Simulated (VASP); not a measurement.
Write the native input for VASP 6.6.1 that does the following.

* Task: relaxation of cell and atoms
* Functional: PBE
* Potentials or basis: VASP PAW PBE potentials, release 64 (Te, Pt, W_sv)
* Cutoff: 600 eV
* k mesh: 4 × 4 × 4
* Occupations: gaussian, width 0.1 eV
* Spin: no spin polarisation
* Dipole correction: no
* Further INCAR settings: ALGO = Normal; EDIFF = 1e-07; IBRION = 2; EDIFFG = -0.04; NSW = 90; ISIF = 3

The structure of TePt3W lies in POSCAR:

```
TePt3W
1.0
    4.4900257200      0.0000000000      0.0000000000
    0.0000000000      4.4900257200      0.0000000000
    0.0000000000      0.0000000000      4.4900257200
Te Pt W
1 3 1
Direct
    0.0000000000      0.0000000000      0.0000000000
    0.0000000000      0.5000000000      0.5000000000
    0.5000000000      0.0000000000      0.5000000000
    0.5000000000      0.5000000000      0.0000000000
    0.5000000000      0.5000000000      0.5000000000
```

One way to write it, as run:

INCAR

```
SYSTEM = TePt3W
  ALGO = Normal
  EDIFF = 1E-7
  EDIFFG = -0.04
  ENCUT = 600
  GGA = PE
  IBRION = 2
  ISIF = 3
  ISMEAR = 0
  LASPH = .True.
  LCHARG = .False.
  LREAL = .False.
  LWAVE = .False.
  NELM = 100
  NSW = 90
  PREC = Accurate
  SIGMA = 0.1
```

KPOINTS

```
k-points
0
Gamma
  4 4 4
  0 0 0
```

Potentials or basis: VASP PAW PBE potentials, release 64 (Te, Pt, W_sv).

Run with:

```sh
$ cat potpaw_PBE.64/Te/POTCAR potpaw_PBE.64/Pt/POTCAR potpaw_PBE.64/W_sv/POTCAR > POTCAR
$ mpirun -np 1 vasp_std > vasp.out
```

Results of the run:

```
Relaxed volume                         : 23.17 Å³/atom
Relaxed cell                           : a = 4.875 Å, b = 4.875 Å, c = 4.875 Å, α = 90.00°, β = 90.00°, γ = 90.00°
Space group after relaxing (to 0.05 Å) : Pm-3m (No. 221)
Energy gained by relaxing              : 676.6 meV/atom
Ionic steps                            : 5
Pressure after relaxing                : 0.1 GPa
```

Caveat: the volume moved by over 15 % at a fixed basis, so the end points are rough.

It took 2.9 min on 1 thread of AMD EPYC 7R43 64-Core Processor (Zen 3) (shared host), peak memory 0.2 GiB.

Checking the settings:

There is a warning in the output of the VASP run above:

```
Your highest band is occupied at some k-points! Unless you are
performing a calculation for an insulator or semiconductor, without
unoccupied bands, you have included TOO FEW BANDS!! Please increase
the parameter NBANDS in file INCAR to ensure that the highest band
is unoccupied at all k-points. It is always recommended to include
a few unoccupied bands to accelerate the convergence of
molecular-dynamics runs (even for insulators or semiconductors),
since the presence of unoccupied bands improves wavefunction
prediction and helps to suppress 'band-crossings'.
```

With 30 bands the highest one wasn't always empty. A run without an empty band can't tell whether further states should be occupied, and if they should, its results are off.

So the calculation was run again with this line in the INCAR, and nothing else changed:

```
NBANDS = 42
```

The warning no longer appears.

|  | first run | second run |
| --- | --- | --- |
| energy per atom, σ → 0 (eV) | -5.8292 | -5.8320 |
| relaxed volume per atom (Å³) | 23.17 | 23.16 |
| relaxed length of the first cell vector (Å) | 4.875 | 4.874 |

With the change the energy per atom falls by 0.0028 eV. As far as this setting goes, the second run's values are the better ones. But the second run ends far from its input cell, whose plane waves it kept, so it should be relaxed again from there. The other settings and the input cell are as before, and weren't tested.

Both runs used VASP 6.6.1, the later one in a build with local bug fixes that don't change this comparison. The second took 214 s on one core of an Intel Xeon Platinum 8375C, on a shared host.
